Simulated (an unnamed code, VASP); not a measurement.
# WSeS in two plane-wave programs, part 3 of 3

Aim: how closely do two programs agree when they are given the same cell, functional and k mesh? The cell is taken from a series of runs on this material, whose earlier steps may have relaxed, scaled, displaced or heated it; both programs get it as it stands.

VASP 6.6.1 and the unnamed code.

So far: The starting structure; the unnamed code: zone-centre phonons, PBEsol, pair 1; VASP: zone-centre phonons, PBEsol, pair 1; Differences.

## Step 5: VASP: zone-centre phonons, PBEsol, pair 2

Level of this step: PBEsol, no spin polarisation; plane waves and PAW (W, S, Se) (VASP).

Second derivatives magnify differences that forces hide, and they need a tight electronic threshold.

Contents of INCAR:

```
SYSTEM = WSeS
PREC = Accurate
ENCUT = 600
EDIFF = 1E-08
NELM = 120
ISMEAR = 0
SIGMA = 0.01
LREAL = .FALSE.
ALGO = Normal
GGA = PS
NBANDS = 15
LASPH = .TRUE.
LORBIT = 11
LWAVE = .FALSE.
LCHARG = .FALSE.
ISIF = 2
LDIPOL = .TRUE.
IDIPOL = 3
DIPOL = 0.5 0.5 0.328
LVHAR = .TRUE.
IBRION = 8
GGA_COMPAT = .FALSE.
EFERMI = MIDGAP
NELMDL = -8
KPAR = 2
```

Contents of POSCAR:

```
WSeS
1.0
    3.2711361428      0.0000000000      0.0000000000
   -1.6355680714      2.8328869989      0.0000000000
    0.0000000000      0.0000000000     30.4000000000
W S Se
1 1 1
Direct
    0.3333333333      0.6666666667      0.3297392655
    0.6666666667      0.3333333333      0.3794143400
    0.6666666667      0.3333333333      0.2743990259
```

Contents of KPOINTS:

```
Automatic mesh
0
Gamma
12 12 1
0 0 0
```

Potentials, in the order of the species: W, S and Se (PBE family, release 64).

Launch:

```
$ mpirun -np 2 vasp_std
```

Numbers of over 12 decimals in the logs are rounded to 6 here.

Log:

```text
[banner, memory and clock lines left out]
running    2 mpi-ranks, on    1 nodes
[...]
[... a notice as in an earlier step ...]

 LDA part: xc-table for (Slater+PW92), standard interpolation
 POSCAR, INCAR and KPOINTS ok, starting setup
[...]
entering main loop
       N       E                     dE             d eps       ncg     rms          rms(c)
DAV:   1     0.143614262509E+03    0.14361E+03   -0.58547E+03   570   0.929E+02
DAV:   2    -0.636113326553E+01   -0.14998E+03   -0.13917E+03   976   0.158E+02
DAV:   3    -0.250840791677E+02   -0.18723E+02   -0.18559E+02   822   0.720E+01
DAV:   4    -0.254925598902E+02   -0.40848E+00   -0.40644E+00   717   0.134E+01
[...]
DAV:  30    -0.242377787270E+02   -0.27650E-07    0.50332E-10   635   0.694E-05    0.467E-05
DAV:  31    -0.242377787489E+02   -0.21903E-07    0.59799E-10   537   0.377E-05    0.172E-05
DAV:  32    -0.242377787530E+02   -0.40977E-08    0.68838E-10   614   0.195E-05
   1 F= -.24237779E+02 E0= -.24237779E+02  d E =0.000000E+00
[...]
RMM:   9    -0.700372383695E-01    0.22024E-06   -0.18833E-09  4136   0.582E-05    0.137E-05
RMM:  10    -0.700371236811E-01    0.11469E-06    0.11048E-09  4033   0.393E-05    0.338E-06
RMM:  11    -0.700371213350E-01    0.23461E-08   -0.15619E-08  4089   0.290E-05    0.270E-06
 first order change of Fermi-energy   0.10654E-03
 force on displaced ion       3 direction 1 :  -8.991  -0.000  -0.000
 Linear response progress:
  Degree of freedom:   6/  6
       N       E                     dE             d eps       ncg     rms          rms(c)
RMM:   1    -0.142952793328E+00   -0.14295E+00    0.83988E-02  1601   0.196E+00
RMM:   2    -0.125881171620E+00    0.17072E-01   -0.10966E-02   984   0.673E-01    0.313E-01
RMM:   3    -0.121582263902E+00    0.42989E-02   -0.12989E-02  1011   0.399E-01    0.221E-01
RMM:   4    -0.120872145174E+00    0.71012E-03   -0.75717E-04   940   0.137E-01    0.150E-01
[...]
RMM:  25    -0.121433257275E+00   -0.12592E-07    0.10617E-08   877   0.274E-05    0.308E-07
RMM:  26    -0.121433268342E+00   -0.11067E-07    0.11352E-08   852   0.273E-05    0.159E-07
RMM:  27    -0.121433271120E+00   -0.27787E-08    0.86573E-09   795   0.272E-05    0.136E-07
 first order change of Fermi-energy  -0.10811E+01
 force on displaced ion       3 direction 3 :   0.000   0.000 -18.340
 Linear response finished
```

From OUTCAR (step 5):

```text
  Total       -1.9289200     -1.9289200     -0.0915539      0.0000000      0.0000000      0.0000000
  in kB      -10.9704221    -10.9704221     -0.5206979      0.0000000      0.0000000      0.0000000
  external PRESSURE =      -7.4871807 kB  Pullay stress =       0.0000000 kB

 POSITION                                       TOTAL-FORCE (eV/Angst)
 -----------------------------------------------------------------------------------
     -0.00000      1.88859     10.02407         0.000000      0.000000      0.011222
      1.63557      0.94430     11.53420        -0.000000      0.000000     -0.032656
      1.63557      0.94430      8.34173         0.000000      0.000000      0.021434
 -----------------------------------------------------------------------------------
    total drift:                               -0.000000      0.000000     -0.000069

[... 2 further parts left out ...]
```

## Step 6: unnamed code: zone-centre phonons, PBEsol, pair 2

The same cell, functional and mesh now go to the unnamed code, which takes its cutoff from its data sets.

The cell is taken from a series of runs on this material, whose earlier steps may have relaxed, scaled, displaced or heated it; both programs get it as it stands.

Contents of input.yaml:

```yaml
crystal:
  lattice:
    - [3.2711361428, 0.0, 0.0]
    - [-1.6355680714, 2.8328869989, 0.0]
    - [0.0, 0.0, 30.4]
  atoms:
    - { symbol: W, position: [0.3333333333, 0.6666666667, 0.3297392655] }
    - { symbol: S, position: [0.6666666667, 0.3333333333, 0.37941434] }
    - { symbol: Se, position: [0.6666666667, 0.3333333333, 0.2743990259] }
  periodic: [true, true, false]
kpoints:
  mp_grid: { grid: [12, 12, 1] }
hamiltonian:
  xc: pbesol
  pseudopotentials: { kind: paw, paw: { folder: soft_1 }, xc_functional: pbe }
scf:
  occupations: { method: fixed }
output:
  eigenvalues: true
phonons:
  method: dfpt
```

Launch:

```
$ dft run input.yaml --threads 4 --pin off --max-ram 16384MiB --backend cpu --events-out ev --progress --plain --runs-dir out
```

Log:

```text
[...]
Crystal: 3 atoms, lattice volume = 281.709 Å³
Basis set: ecut = 420 eV, 5609 PW (Γ), exchange–correlation on 48×48×432 points (8 copies of the dense FFT grid, shifted against one another)
Bands: 22, of which v1, the nominal top of the filled ones, is band 18 counted from 1 (17 counted from 0)
Symmetry: 6 space group operations
k-points: 43 of 144 (irreducible under 2 space group operations, time reversal used)
[...]
k-point 2: bands = [... 14 lower, -8.1138, -7.3431, -6.8813, -5.7801, -3.2629, -2.7736, -2.7689, -1.9634]
  k-point 42: bands = [... 14 lower, -8.9233, -8.7558, -7.3185, -6.0727, -3.3142, -2.6365, -2.1951, -0.7247]
[...]
ASR residual: 1.105e-4 → 0.000e0 eV/Å²; symmetrization residual: 2.326e-5 eV/Å²
  ASR residual per site (eV/Å²): 9.72e-5 3.29e-5 1.11e-4
  Γ frequencies (cm⁻¹): 0.00 0.00 0.00 199.89 199.89 278.29 323.46 323.46 410.66
[...]
[key lines of the parts left out:]
SCF converged after 12 iterations
Free energy (F): -16568.851103 eV
Fermi energy:    -5.441731 eV
```

Wall time 67 s (4 threads of Arm Neoverse V1, shared host); peak memory 1.3 GiB.

## Step 7: Side by side

What differs besides the data sets and the points named for the pairs above, as far as they apply: the data sets hold 36 valence electrons in the unnamed code (on its PAW soft_1 files) and 18 in VASP. Total energies have different zeros and are not compared.

Compared:

```csv
quantity,unnamed code,VASP,difference
frequency 1 of the sorted lists (cm⁻¹),0.0,-26.3,+26.3
```

That frequency is where the two lists differ most. Here are all the zone-centre modes by rising frequency (cm⁻¹; imaginary ones negative). Three are rigid translations and should lie at zero:

```csv
program,modes
unnamed code,"0.0, 0.0, 0.0, 199.9, 199.9, 278.3, 323.5, 323.5, 410.7"
VASP,"-26.3, 0.0, 0.0, 200.7, 200.7, 282.3, 325.1, 325.1, 430.6"
```

Not compared: the zone-centre modes one by one (VASP has an acoustic mode far from zero). Where the cell holds vacuum, a pressure given here is an average over it and none of the material.

## Step 8: Outcome

| Item | Value |
| --- | --- |
| difference in frequency 1 of the sorted lists (zone-centre phonons, PBEsol, pair 1) | 26 cm⁻¹ |
| difference in frequency 1 of the sorted lists (zone-centre phonons, PBEsol, pair 2) | 26 cm⁻¹ |

What this shows: The difference in frequency 1 of the sorted lists is 26 cm⁻¹ (zone-centre phonons, PBEsol, pair 1). The data sets hold unlike numbers of valence electrons (36 in the unnamed code and 18 in VASP), so part of the differences may come from the potentials. What causes the difference of the zone-centre phonons, PBEsol, pair 1 pair stays open here. What causes the difference of the zone-centre phonons, PBEsol, pair 2 pair stays open here. How closely two codes agree says nothing of how well the functional describes the real material.

## Correction: the dipole correction in a response run

Step 3, named below, is in an earlier part.

The input of VASP's phonon run in step 3 combines linear response (IBRION = 8) with the dipole correction (LDIPOL). VASP doesn't warn of that, but in this version the combination can spoil the modes that move atoms along the normal. The modes show it: a free slab can be moved in any direction at no cost, so three of them must be zero, yet only two lie within 10 cm⁻¹ of zero.

The rerun leaves the dipole correction out. Changes to INCAR:

```diff
-LDIPOL = .TRUE.
-IDIPOL = 3
-DIPOL = 0.5 0.5 0.328
-LVHAR = .TRUE.
-KPAR = 2
+KPAR = 8
```

KPAR shares the k points among the ranks. Before and after:

| run | LDIPOL |
| --- | --- |
| first run | on |
| rerun | off |
| finite displacements | on |

The modes in cm⁻¹, with imaginary ones negative and each column sorted, so that a row need not be the same vibration throughout:

| no. | first run | rerun | finite displacements |
| --- | --- | --- | --- |
| 1 | -26.5 | 0.0 | 0.0 |
| 2 | 0.0 | 0.0 | 0.0 |
| 3 | 0.0 | 0.0 | 0.0 |
| 4 | 199.6 | 199.6 | 199.5 |
| 5 | 203.0 | 203.0 | 203.0 |
| 6 | 282.9 | 280.9 | 280.9 |
| 7 | 323.6 | 323.5 | 323.5 |
| 8 | 330.4 | 330.4 | 330.4 |
| 9 | 433.0 | 415.6 | 415.7 |

Finite displacements (IBRION = 6) are an independent check, and do work with the dipole correction. Row by row, the rerun and that check differ by at most 0.1 cm⁻¹. The first run was on 2 MPI ranks of Intel Xeon 6975P-C (Granite Rapids), shared host. The new runs used another build of VASP 6.6.1, on 8 MPI ranks of AMD EPYC (Zen 4) in a virtual machine, shared host.

Other runs of this study shared this setting, and were rerun too (modes are numbered from the lowest):

| run | quantity | first | rerun |
| --- | --- | --- | --- |
| PBEsol phonon run, first cell vector 3.271 Å (step 5) | mode 1 (cm⁻¹) | -26.3 | 0.0 |
|  | mode 9 (cm⁻¹) | 430.6 | 413.3 |

Row by row, the first run and the rerun differ most at no. 1 (-26.5 against 0.0 cm⁻¹) and no. 9 (433.0 against 415.6 cm⁻¹). The new values replace the first ones. The other numbers above are still those of the first settings.

[Lines on the potential files, build, host, timing and source positions are cut from VASP's logs without a mark.]

[Logs are printed without paths, hosts, clocks, repeated set-up lines and the standing remarks that a program may print on its own settings, such as how far it seeks lower states.]

[Hosts, paths, dates, database ids (printed as entryN), source tags and the programs' standing remarks are cut or masked in the printed files.]

[VASP runs that did not converge can be left out without a line of their own.]
